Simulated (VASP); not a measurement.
# BaTiO3 (Pm-3m) in VASP: a series of runs, part 2 of 2

VASP 6.6.1.

### Step 3. EvGW0 quasiparticle levels, PBE

POSCAR

```
BaTiO3
1.0
    4.0060000000      0.0000000000      0.0000000000
    0.0000000000      4.0060000000      0.0000000000
    0.0000000000      0.0000000000      4.0060000000
Ba Ti O
1 1 3
Direct
    0.5000000000      0.5000000000      0.5000000000
    0.0000000000      0.0000000000      0.0000000000
    0.0000000000      0.0000000000      0.5000000000
    0.0000000000      0.5000000000      0.0000000000
    0.5000000000      0.0000000000      0.0000000000
```

INCAR.step1

```
SYSTEM = BaTiO3
PREC = Accurate
ENCUT = 500
EDIFF = 1E-8
ISMEAR = 0
SIGMA = 0.01
LREAL = .False.
LASPH = .True.
NELM = 100
ALGO = Normal
LWAVE = .True.
LCHARG = .False.
GGA = PE
KPAR = 4
```

INCAR.step2

```
SYSTEM = BaTiO3
PREC = Accurate
ENCUT = 500
EDIFF = 1E-8
ISMEAR = 0
SIGMA = 0.01
LREAL = .False.
LASPH = .True.
NELM = 1
ALGO = Exact
LWAVE = .True.
LCHARG = .False.
GGA = PE
NBANDS = 288
LOPTICS = .True.
ISTART = 1
KPAR = 4
```

INCAR.step3

```
SYSTEM = BaTiO3
PREC = Accurate
ENCUT = 500
EDIFF = 1E-8
ISMEAR = 0
SIGMA = 0.01
LREAL = .False.
LASPH = .True.
ALGO = EVGW0
LWAVE = .False.
LCHARG = .False.
GGA = PE
NELMGW = 4
NBANDS = 288
ENCUTGW = 150
NOMEGA = 50
PRECFOCK = Fast
ISTART = 1
NBANDSGW = 28
KPAR = 4
```

KPOINTS

```
Automatic mesh
0
Gamma
  4 4 4
  0 0 0
```

Potentials or basis: VASP PAW PBE potentials, release 64 (Ba_sv_GW, Ti_sv_GW, O_GW).

On the command line:

```console
$ cat potpaw_PBE.64/Ba_sv_GW/POTCAR potpaw_PBE.64/Ti_sv_GW/POTCAR potpaw_PBE.64/O_GW/POTCAR > POTCAR
$ cp INCAR.step1 INCAR
$ mpirun -np 4 vasp_std > vasp.out
$ cp INCAR.step2 INCAR
$ mpirun -np 4 vasp_std > vasp.out
$ cp INCAR.step3 INCAR
$ mpirun -np 4 vasp_std > vasp.out
```

OUTCAR:

```text
SYSTEM = BaTiO3
   PREC = Accurate
   ENCUT = 500
   EDIFF = 1E-8
   ISMEAR = 0
   LREAL = .False.
   LASPH = .True.
   GGA = PE
   NELMGW = 4
   ENCUTGW = 150
   PRECFOCK = Fast
   ISTART = 1

 ion  position               nearest neighbor table
   1  0.500  0.500  0.500-
   2  0.000  0.000  0.000-   3 2.00   4 2.00   5 2.00   3 2.00   4 2.00   5 2.00
   3  0.000  0.000  0.500-   2 2.00   2 2.00
   4  0.000  0.500  0.000-   2 2.00   2 2.00
   5  0.500  0.000  0.000-   2 2.00   2 2.00

  LATTYP: Found a simple cubic cell.
 ALAT       =     4.0060000000

  Lattice vectors:

 A1 = (   4.0060000000,   0.0000000000,   0.0000000000)
 A2 = (   0.0000000000,   4.0060000000,   0.0000000000)
 A3 = (   0.0000000000,   0.0000000000,   4.0060000000)

Analysis of symmetry for initial positions (statically):
=====================================================================
 Subroutine PRICEL returns:
 Original cell was already a primitive cell.

 Routine SETGRP: Setting up the symmetry group for a
 simple cubic supercell.

 Subroutine GETGRP returns: Found 48 space group operations
 (whereof 48 operations were pure point group operations)
 out of a pool of 48 trial point group operations.

The static configuration has the point symmetry O_h .

Analysis of symmetry for dynamics (positions and initial velocities):
=====================================================================
 Subroutine PRICEL returns:
 Original cell was already a primitive cell.

 Routine SETGRP: Setting up the symmetry group for a
 simple cubic supercell.

 Subroutine GETGRP returns: Found 48 space group operations
 (whereof 48 operations were pure point group operations)
 out of a pool of 48 trial point group operations.

The dynamic configuration has the point symmetry O_h .

 Subroutine INISYM returns: Found 48 space group operations
 (whereof 48 operations are pure point group operations),
[... 77 lines left out ...]
 SYSTEM =  BaTiO3
   PREC   = accura    normal or accurate (medium, high low for compatibility)
   ISTART =      1    job   : 0-new  1-cont  2-samecut
   ICHARG =      0    charge: 1-file 2-atom 10-const
   ISPIN  =      1    spin polarized calculation?
   LNONCOLLINEAR =      F non collinear calculations
   LSORBIT =      F    spin-orbit coupling
   LASPH  =      T    aspherical Exc in radial PAW
   ENCUT  =  500.0 eV  36.75 Ry    6.06 a.u.   7.30  7.30  7.30*2*pi/ulx,y,z
   NELM   =     60;   NELMIN=  2; NELMDL=  0     # of ELM steps
   EDIFF  = 0.1E-07   stopping-criterion for ELM
   LREAL  =      F    real-space projection
   EDIFFG = 0.1E-06   stopping-criterion for IOM
   NSW    =      0    number of steps for IOM
   IBRION =     -1    ionic relax: 0-MD 1-quasi-New 2-CG
   NFREE  =      0    steps in history (QN), initial steepest desc. (CG)
   ISIF   =      0    stress and relaxation
   ISYM   =      3    0-nonsym 1-usesym 2-fastsym
   POTIM  = 0.5000    time-step for ionic-motion
   TEBEG  =    0.0;   TEEND  =   0.0 temperature during run
   PSTRESS=    0.0 pullay stress
   NELECT =      40.0000    total number of electrons
   NUPDOWN=      -1.0000    fix difference up-down
   EMIN   =  10.00;   EMAX   =-10.00  energy-range for DOS
   EFERMI =   0.00;   METHOD = LEGACY
   ISMEAR =     0;   SIGMA  =   0.01  broadening in eV -4-tet -1-fermi 0-gaus
   EFERMI_NEDOS =   21; number of points for ismear=-14 and -15
   IALGO  =     38    algorithm
   IMIX   =      4    mixing-type and parameters
     AMIX     =   0.40;   BMIX     =  1.00
     AMIX_MAG =   1.60;   BMIX_MAG =  1.00
  volume/ion in A,a.u.               =      12.86        86.77
  Fermi-wavevector in a.u.,A,eV,Ry     =   1.397603  2.641087 26.576187  1.953295
  Thomas-Fermi vector in A             =   2.520843
   LORBIT       =      0    0 simple, 1 ext, 2 COOP (PROOUT), +10 PAW based schemes
   GGA     = PE    functional components
   LHFCALC =     T    Hartree Fock is set to
   PRECFOCK=fast      Normal, Fast or Accurate (Low or Medium for compatibility)
   ENCUT4O =  -1.0   cutoff for four orbital integrals eV
   NKREDX  =     1    reduce k-point grid by
   NKREDY  =     1    reduce k-point grid by
   NKREDZ  =     1    reduce k-point grid by
   AEXX    =    1.0000 exact exchange contribution
   HFSCREEN=    0.0000 screening length (either q_TF or 0.3 A-1)
   HFSCREENC=   0.0000 screening length for correlation (either q_TF or 0.3 A-1)
   ENCUTFOCK=  -1.0 apply spherical cutoff to Coloumb kernel
   IVDW    =     0    specifies the selected vdW correction
   LEPSILON=     F    determine dielectric tensor
   LRPA    =     F    only Hartree local field effects (RPA)
   LRPAFORCE           =     F    calculate RPA forces
   ENCUTGW             = 150.0    cutoff for response function in eV
   ENCUTGWSOFT         = 120.0    soft cutoff for Coulomb kernel in GW response function in eV
   ENCUTLF             =  -1.0    cutoff for local field effects
   NELMGW              =     4    number of iterations in solving QP/BSE equation
   NELMHF              =     1    number of iterations in the inner HF iteration
   NKREDLFX            =     1    NKREDLFY  =   1   NKREDLFZ  =   1
 non-spin polarized calculation
 Gauss-broadening in eV      SIGMA  =   0.01
  energy-cutoff  :      500.00
  volume of cell :       64.29
 maximum number of plane-waves:      1654
 NGX is ok and might be reduce to    30
  NGX = 16; NGY = 16; NGZ = 16
   NGX = 15   NGY = 15   NGZ = 15
 maximum number of plane-waves:       280

 QP shifts <psi_nk| G(iteration)W_0 |psi_nk>: iteration 1
 for sc-GW calculations column KS-energies equals QP-energies in previous step
 and V_xc(KS)=  KS-energies - (<T + V_ion + V_H > + <T+V_H+V_ion>^1  + <V_x>^1)

 k-point   1 :       0.0000    0.0000    0.0000
  band No.  KS-energies  QP-energies   sigma(KS)   V_xc(KS)     V^pw_x(r,r')   Z            occupation Imag(sigma)

      1     -51.2124     -52.1095     -26.5136     -24.9650     -41.6679       0.5793       2.0000       1.8158
      2     -27.4281     -28.1963     -25.3299     -24.1270     -34.5953       0.6386       2.0000       1.0669
      3     -27.4281     -28.1963     -25.3299     -24.1270     -34.5953       0.6386       2.0000       1.0669
      4     -27.4281     -28.1963     -25.3299     -24.1270     -34.5953       0.6386       2.0000       1.0669
      5     -19.2653     -20.4592     -16.8415     -15.1293     -24.5577       0.6972       2.0000       1.6811
      6     -11.4673     -12.6893     -21.0690     -19.2035     -30.6029       0.6551       2.0000       1.4938
[... 1274 lines left out ...]
     27      14.9650      14.9845     -21.5625      36.5560     -14.1885       0.6823       0.0000      -0.9175
     28      14.9650      14.9845     -21.5625      36.5560     -14.1885       0.6823       0.0000      -0.9175
```

Run time: 20 min. Hardware: 4 MPI ranks of Intel Xeon Platinum 8488C (Sapphire Rapids), shared host; peak memory 0.85 GiB.

Results:

| Item | Value |
| --- | --- |
| Band gap on the k mesh, mean-field level | 1.78 eV, indirect (least direct gap 1.90 eV) |
| Quasiparticle gap | 3.85 eV |
| Least direct quasiparticle gap | 3.95 eV |

Mean-field levels at points of the mesh, in eV from the valence-band top:
```
           k point  band 17  band 18  band 19  band 20  band 21  band 22  band 23  band 24
(0.00, 0.00, 0.00)    -1.11    -0.11    -0.11    -0.11     1.78     1.78     1.78     4.01
(0.50, 0.00, 0.00)    -1.81    -1.81    -0.68    -0.68     1.91     3.50     3.50     3.93
(0.50, 0.50, 0.00)    -1.70    -0.84    -0.84    -0.05     3.52     3.52     3.94     4.78
(0.50, 0.50, 0.50)    -2.34     0.00     0.00     0.00     4.17     4.17     4.17     6.82
```

Quasiparticle gap after each update of the energies (eV): 3.37, 3.74, 3.83, 3.85

Caveat: the cutoff is under 1.25 times the usual one of these potentials, so pressure, stress and relaxed cells hold a basis-set (Pulay) error; screening cutoff and mesh are small and nothing is extrapolated, so the quasiparticle values aren't converged; spin-orbit coupling is left out, which moves the levels of the heavy elements. A k mesh can miss the band edges.

### Step 4. Band structure, HSE06

POSCAR is that of step 3.

INCAR.step1

```
SYSTEM = BaTiO3
PREC = Accurate ; ENCUT = 520
EDIFF = 1E-5 ; ISMEAR = 0
SIGMA = 0.02 ; LREAL = .False.
LASPH = .True. ; NELM = 100
ALGO = Normal ; ISIF = 2
LWAVE = .True. ; LCHARG = .False.
LMAXMIX = 4 ; GGA = PE
KPAR = 4
```

INCAR.step2

```
SYSTEM = BaTiO3
PREC = Accurate ; ENCUT = 520
EDIFF = 1E-6 ; ISMEAR = 0
SIGMA = 0.02 ; LREAL = .False.
LASPH = .True. ; NELM = 100
ALGO = Normal ; ISIF = 2
LWAVE = .False. ; LCHARG = .False.
LMAXMIX = 4 ; GGA = PE
LHFCALC = .True. ; HFSCREEN = 0.2
PRECFOCK = Fast ; ISTART = 1
KPAR = 4
```

KPOINTS

```
regular mesh
0
Gamma
  4 4 4
  0 0 0
```

KPOINTS_OPT

```
path GXMGRX,MR
12
line-mode
reciprocal
 0.0000000000  0.0000000000  0.0000000000  G
 0.0000000000  0.5000000000  0.0000000000  X

 0.0000000000  0.5000000000  0.0000000000  X
 0.5000000000  0.5000000000  0.0000000000  M

 0.5000000000  0.5000000000  0.0000000000  M
 0.0000000000  0.0000000000  0.0000000000  G

 0.0000000000  0.0000000000  0.0000000000  G
 0.5000000000  0.5000000000  0.5000000000  R

 0.5000000000  0.5000000000  0.5000000000  R
 0.0000000000  0.5000000000  0.0000000000  X

 0.5000000000  0.5000000000  0.0000000000  M
 0.5000000000  0.5000000000  0.5000000000  R
```

Potentials or basis: VASP PAW PBE potentials, release 64 (Ba_sv, Ti_sv, O).

On the command line:

```console
$ cat potpaw_PBE.64/Ba_sv/POTCAR potpaw_PBE.64/Ti_sv/POTCAR potpaw_PBE.64/O/POTCAR > POTCAR
$ cp INCAR.step1 INCAR
$ mpirun -np 4 vasp_std > vasp.out
$ cp INCAR.step2 INCAR
$ mpirun -np 4 vasp_std > vasp.out
```

It took 13 min on 4 MPI ranks of Intel Xeon 6975P-C (Granite Rapids), shared host; peak memory 0.31 GiB.

The run converged. Its results:

| Item | Value |
| --- | --- |
| Free energy | -48.4717 eV |
| Pressure | -2.2 GPa |
| Band gap on the k mesh | 3.14 eV, indirect (least direct gap 3.26 eV) |
| Band gap along the path | 3.14 eV, indirect (least direct gap 3.26 eV) |

Levels at the corners of the path, in eV from the valence-band top:
| point | band 17 | band 18 | band 19 | band 20 | band 21 | band 22 | band 23 | band 24 |
| --- | --- | --- | --- | --- | --- | --- | --- | --- |
| Γ | -1.17 | -0.12 | -0.12 | -0.12 | 3.14 | 3.14 | 3.14 | 5.24 |
| X | -1.93 | -1.93 | -0.76 | -0.76 | 3.31 | 5.05 | 5.05 | 5.25 |
| X | -1.93 | -1.93 | -0.76 | -0.76 | 3.31 | 5.05 | 5.05 | 5.25 |
| M | -1.92 | -0.92 | -0.92 | -0.09 | 5.07 | 5.07 | 5.59 | 6.19 |
| M | -1.92 | -0.92 | -0.92 | -0.09 | 5.07 | 5.07 | 5.59 | 6.19 |
| Γ | -1.17 | -0.12 | -0.12 | -0.12 | 3.14 | 3.14 | 3.14 | 5.24 |
| Γ | -1.17 | -0.12 | -0.12 | -0.12 | 3.14 | 3.14 | 3.14 | 5.24 |
| R | -2.54 | 0.00 | 0.00 | 0.00 | 5.85 | 5.85 | 5.85 | 8.34 |
| R | -2.54 | 0.00 | 0.00 | 0.00 | 5.85 | 5.85 | 5.85 | 8.34 |
| X | -1.93 | -1.93 | -0.76 | -0.76 | 3.31 | 5.05 | 5.05 | 5.25 |
| M | -1.92 | -0.92 | -0.92 | -0.09 | 5.07 | 5.07 | 5.59 | 6.19 |
| R | -2.54 | 0.00 | 0.00 | 0.00 | 5.85 | 5.85 | 5.85 | 8.34 |

Caveat: the PAW data sets were made with another functional, which shifts forces and pressure a little; spin-orbit coupling is left out, which moves the levels of the heavy elements.

Refining the calculation:

There is a warning in the output of one of the VASP runs behind these results (BaTiO3, GW on PBE, 4×4×4 mesh):

```
Automatic setting of frequency mesh for GW failed. Frequency mesh
properly not suitable for determining QP energies. Consider
increasing number of kpoints.
```

The frequency grid, with NOMEGA = 50 and OMEGAMAX left to VASP, is too coarse for a Kohn–Sham gap of 1.78 eV. The warning speaks of k-points, but it appears when OMEGAMAX/NOMEGA is more than about half the Kohn–Sham gap, and a denser frequency grid ends it on the same k mesh.

So the calculation was run again with these lines in the INCAR, all else as before:

```
NOMEGA = 96
OMEGAMAX = 30
```

The warning no longer appears. A third run, with NOMEGA = 192, tests whether that is enough.

|  | first run | second run | third run |
| --- | --- | --- | --- |
| quasiparticle gap (eV) | 3.85 | 3.56 | 3.60 |
| least direct quasiparticle gap (eV) | 3.95 | 3.67 | 3.72 |

The coarse grid made the gap 0.29 eV wider than the second run's. Refining further moves it by only 0.04 eV, so about 3.60 eV is the value to keep from these settings. The k mesh, the bands and the response cutoff are unchanged, so this says nothing about their convergence.

All runs used VASP 6.6.1, the later ones in a build with local bug fixes that don't change this comparison. The second took 70 min on one core of an Intel Xeon 6975P-C, on a shared host.
